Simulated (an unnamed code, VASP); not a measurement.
# ZnW (W-Zn-Zn-W stack, (100) layers): VASP beside the unnamed code, part 2 of 2

Aim: how closely do two programs agree when they are given the same cell, functional and k mesh? The cell is taken from a series of runs on this material, whose earlier steps may have relaxed, scaled, displaced or heated it; both programs get it as it stands.

VASP 6.6.1 and the unnamed code.

So far. Step 4 (Differences): The forces differ by 27 meV/Å r.m.s., which is 51.3 % of the r.m.s. force of 0.052 eV/Å (both taken over all components). Where the cell holds vacuum, a pressure given here is an average over it and none of the material.

**6. VASP: zone-centre phonons, PBE**

Level of this step: PBE; plane waves and PAW (W, Zn) (VASP).

Second derivatives magnify differences that forces hide, and they need a tight electronic threshold.

INCAR

```
SYSTEM = ZnW
PREC = Accurate
ENCUT = 600
EDIFF = 1E-08
NELM = 120
ISMEAR = 1
SIGMA = 0.2
LREAL = .FALSE.
ALGO = Normal
GGA = PE
NBANDS = 24
LASPH = .TRUE.
LORBIT = 11
LWAVE = .FALSE.
LCHARG = .FALSE.
ISIF = 2
LDIPOL = .TRUE.
IDIPOL = 3
DIPOL = 0.5 0.5 0.237
LVHAR = .TRUE.
IBRION = 8
GGA_COMPAT = .FALSE.
NELMDL = -8
```

POSCAR

```
ZnW
1.0
    2.6031648190      0.0000000000      0.0000000000
    0.0000000000      2.6031648190      0.0000000000
    0.0000000000      0.0000000000     35.5773943932
W Zn
2 2
Direct
    0.0000000000      0.0000000000      0.1483719764
    0.5000000000      0.5000000000      0.3263311402
    0.5000000000      0.5000000000      0.2074623857
    0.0000000000      0.0000000000      0.2672407309
```

KPOINTS

```
Automatic mesh
0
Gamma
6 6 1
0 0 0
```

Potentials, in the order of the species: W and Zn (PBE family, release 64).

Run with:

```bash
$ mpirun -np 1 vasp_std
```

Numbers of over 12 decimals in the logs are rounded to 6 here.

Output:

```text
[... set-up lines as in an earlier step ...]
 entering main loop
       N       E                     dE             d eps       ncg     rms          rms(c)
DAV:   1     0.210610792420E+03    0.21061E+03   -0.16241E+04   488   0.144E+03
DAV:   2    -0.699593499404E+01   -0.21761E+03   -0.20884E+03   624   0.304E+02
DAV:   3    -0.259220573861E+02   -0.18926E+02   -0.18678E+02   608   0.991E+01
DAV:   4    -0.263563137252E+02   -0.43426E+00   -0.43204E+00   632   0.145E+01
[...]
DAV:  28    -0.246386213911E+02   -0.98652E-07   -0.13103E-09   320   0.112E-04    0.755E-05
DAV:  29    -0.246386214395E+02   -0.48425E-07   -0.37124E-10   320   0.747E-05    0.602E-05
DAV:  30    -0.246386214486E+02   -0.91300E-08    0.74424E-11   312   0.560E-05
   1 F= -.24638621E+02 E0= -.24642722E+02  d E =0.123025E-01
 Linear response reoptimize wavefunctions to high precision
DAV:   1    -0.246386214569E+02   -0.82891E-08    0.95500E-11   312   0.284E-05
DAV:   2    -0.246386214569E+02    0.14552E-10    0.13083E-10   312   0.976E-06
 Linear response DOF=           4
 Linear response progress:
[...]
RMM:   9    -0.201497012430E+00    0.57338E-06   -0.43830E-09  1342   0.270E-04    0.386E-05
RMM:  10    -0.201496866345E+00    0.14608E-06   -0.27572E-09  1476   0.122E-04    0.100E-05
RMM:  11    -0.201496867998E+00   -0.16529E-08   -0.15248E-08  1412   0.596E-05    0.587E-06
 first order change of Fermi-energy  -0.77085E-04
 force on displaced ion       3 direction 1 :  -1.929   0.000   0.001
 Linear response progress:
  Degree of freedom:   4/  4
       N       E                     dE             d eps       ncg     rms          rms(c)
RMM:   1    -0.393760862874E+00   -0.39376E+00    0.54118E+00  1268   0.905E+00
RMM:   2    -0.448691638318E+00   -0.54931E-01   -0.40566E-01   686   0.553E+00    0.197E+00
RMM:   3    -0.653794349577E+01   -0.60893E+01   -0.23566E+00   925   0.643E+00    0.107E+01
RMM:   4    -0.219348079778E+00    0.63186E+01   -0.17204E+00   595   0.497E+00    0.398E-01
[...]
RMM:  22    -0.227351930278E+00    0.36968E-07    0.71964E-08   918   0.503E-05    0.537E-06
RMM:  23    -0.227351941067E+00   -0.10789E-07   -0.65014E-08   919   0.392E-05    0.204E-06
RMM:  24    -0.227351940244E+00    0.82239E-09    0.44921E-09   869   0.327E-05    0.162E-06
 first order change of Fermi-energy  -0.44232E+00
 force on displaced ion       3 direction 3 :   0.000   0.000  -0.243
 Linear response finished
```

OUTCAR, selected parts (step 6):

```text
  Total       -1.1103781     -1.1103781     -0.0864254      0.0000000      0.0000000     -0.0000000
  in kB       -7.3791104     -7.3791104     -0.5743471      0.0000000      0.0000000     -0.0000000
  external PRESSURE =      -5.1108560 kB  Pullay stress =       0.0000000 kB

 POSITION                                       TOTAL-FORCE (eV/Angst)
 -----------------------------------------------------------------------------------
      0.00000      0.00000      5.27869        -0.000000     -0.000000      0.058269
      1.30158      1.30158     11.61001        -0.000000      0.000000     -0.058269
      1.30158      1.30158      7.38097         0.000000      0.000000     -0.141674
      0.00000      0.00000      9.50773        -0.000000      0.000000      0.141674
 -----------------------------------------------------------------------------------
    total drift:                                0.000000      0.000000      0.000381

[... 1 part as in an earlier step ...]

[... 1 further part left out ...]
```

Energies printed during the response cycles are not total energies of the cell.

**7. The unnamed code: zone-centre phonons, PBE**

The same cell, functional, mesh and smearing now go to the unnamed code, which takes its cutoff from its data sets.

The cell is taken from a series of runs on this material, whose earlier steps may have relaxed, scaled, displaced or heated it; both programs get it as it stands.

input.yaml

```yaml
crystal:
  lattice:
    - [2.603164819, 0.0, 0.0]
    - [0.0, 2.603164819, 0.0]
    - [0.0, 0.0, 35.5773943932]
  atoms:
    - { symbol: W, position: [0.0, 0.0, 0.1483719764] }
    - { symbol: Zn, position: [0.5, 0.5, 0.2074623857] }
    - { symbol: Zn, position: [0.0, 0.0, 0.2672407309] }
    - { symbol: W, position: [0.5, 0.5, 0.3263311402] }
  periodic: [true, true, false]
kpoints:
  mp_grid: { grid: [6, 6, 1] }
hamiltonian:
  xc: pbe
  pseudopotentials: { kind: paw, paw: { folder: soft_1 } }
scf:
  occupations: { method: methfessel_paxton, width: 0.2 }
output:
  eigenvalues: true
phonons:
  method: dfpt
  qmesh: [2, 2, 1]
  temperatures: { t_max: 1000, t_step: 50 }
  qpath:
    path: [[0.0, 0.0, 0.0], [0.0, 0.5, 0.0], [0.5, 0.5, 0.0], [0.0, 0.0, 0.0]]
    npoints: 10
  electrical_resistivity:
    mesh: [12, 12, 1]
    temperatures: [20.0, 50.0, 77.0, 100.0, 150.0, 200.0, 300.0, 400.0, 600.0, 800.0]
  superconductivity: { mesh: [12, 12, 1], eliashberg_equations: false }
  electron_occupations: "off"
```

Run with:

```bash
$ dft run input.yaml --threads 4 --pin off --max-ram 12288MiB --backend cpu --events-out ev --progress --plain --runs-dir out
```

Output:

```text
[...]
vibrations of 4 cells: unjudged by the run; compare a larger repeat
  the changes of the potential over all sites missed a rigid shift's by 0.35 % (the site terms' by 0.04 %)
  between the force constants' wavevectors the phonons are obtained by Fourier interpolation alone: phonons.electron_occupations is off
[the section on superconductivity is kept apart]
```

The job ended after 2.7 min (4 threads of Arm Neoverse V1, shared host; peak memory 2 GiB).

**8. Differences**

What differs besides the data sets and the points named for the pairs above, as far as they apply: VASP's run holds the zone centre alone; the data sets hold 52 valence electrons in the unnamed code (on its PAW soft_1 files) and 36 in VASP; the cutoff is 420 eV in the unnamed code and 600 eV in VASP. Total energies have different zeros and are not compared.

Compared:

```tsv
quantity	unnamed code	VASP	difference
frequency 1 of the sorted lists (cm⁻¹)	0.0	-186.6	+186.6
```

That frequency is where the two lists differ most. Here are all the zone-centre modes by rising frequency (cm⁻¹; imaginary ones negative). Three are rigid translations and should lie at zero:

```tsv
program	modes
unnamed code	0.0, 0.0, 0.0, 33.9, 33.9, 60.4, 98.4, 98.4, 107.3, 107.3, 179.2, 205.6
VASP	-186.6, -0.9, -0.9, 32.2, 32.2, 59.1, 96.7, 96.7, 104.9, 104.9, 138.5, 203.7
```

Not compared: the zone-centre modes one by one (VASP has an acoustic mode far from zero). Where the cell holds vacuum, a pressure given here is an average over it and none of the material.

**9. Summary of results**

```json
{"r.m.s. force difference (single point, PBE)": "27 meV/Å", "difference in frequency 1 of the sorted lists (zone-centre phonons, PBE)": "187 cm⁻¹"}
```

**Reading.** The r.m.s. force difference is 27 meV/Å (single point, PBE), beyond the 12 meV/Å picked in this series as the mark of a large difference. The data sets hold unlike numbers of valence electrons (52 in the unnamed code and 36 in VASP), so part of the differences may come from the potentials. Single point, PBE, VASP with the data sets W_sv and Zn and a cutoff of 400 eV: r.m.s. force difference goes from 27 to 9.7 meV/Å. What causes the difference of the zone-centre phonons, PBE pair stays open here. Such differences can come from data sets, numerical settings and the points named under the comparisons, not from the functional's error against experiment.

**Correction: the dipole correction in a response run**

The input of VASP's phonon run in step 6 combines linear response (IBRION = 8) with the dipole correction (LDIPOL). VASP doesn't warn of that, but in this version the combination can spoil the modes that move atoms along the normal. The modes show it: a free slab can be moved in any direction at no cost, so three of them must be zero, yet only two lie within 10 cm⁻¹ of zero.

The rerun leaves the dipole correction out. Changes to INCAR:

```diff
-LDIPOL = .TRUE.
-IDIPOL = 3
-DIPOL = 0.5 0.5 0.237
-LVHAR = .TRUE.
+KPAR = 2
```

KPAR shares the k points among the ranks. The runs side by side:

| run | LDIPOL |
| --- | --- |
| first run | on |
| rerun | off |
| finite displacements | on |

The modes in cm⁻¹, with imaginary ones negative and each column sorted, so that a row need not be the same vibration throughout:

| no. | first run | rerun | finite displacements | unnamed code, unchanged |
| --- | --- | --- | --- | --- |
| 1 | -186.6 | -0.9 | -0.4 | 0.0 |
| 2 | -0.9 | -0.9 | -0.4 | 0.0 |
| 3 | -0.9 | -0.7 | -0.4 | 0.0 |
| 4 | 32.2 | 32.2 | 33.3 | 33.9 |
| 5 | 32.2 | 32.2 | 33.3 | 33.9 |
| 6 | 59.1 | 59.7 | 60.1 | 60.4 |
| 7 | 96.7 | 96.7 | 97.5 | 98.4 |
| 8 | 96.7 | 96.7 | 97.5 | 98.4 |
| 9 | 104.9 | 104.9 | 106.3 | 107.3 |
| 10 | 104.9 | 104.9 | 106.3 | 107.3 |
| 11 | 138.5 | 178.0 | 178.5 | 179.2 |
| 12 | 203.7 | 204.2 | 204.9 | 205.6 |

Finite displacements (IBRION = 6) are an independent check, and do work with the dipole correction. Row by row, the rerun and that check differ by at most 1.4 cm⁻¹. The first run was on 1 MPI rank of Intel Xeon 6975P-C (Granite Rapids), shared host. The new runs used another build of VASP 6.6.1, on 2 MPI ranks of AMD EPYC (Zen 3) in a virtual machine, shared host.

Row by row, the first run and the rerun differ most at no. 1 (-186.6 against -0.9 cm⁻¹) and no. 11 (138.5 against 178.0 cm⁻¹). Row by row, the rerun and the unnamed code differ by at most 2.5 cm⁻¹. The new values replace the first ones. The other numbers above are still those of the first settings.

[Lines on the potential files, build, host, timing and source positions are cut from VASP's logs without a mark.]

[Logs are printed without paths, hosts, clocks, repeated set-up lines and the standing remarks that a program may print on its own settings, such as how far it seeks lower states.]

[Hosts, paths, dates, database ids (printed as entryN), source tags and the programs' standing remarks are cut or masked in the printed files.]

[VASP runs that did not converge can be left out without a line of their own.]
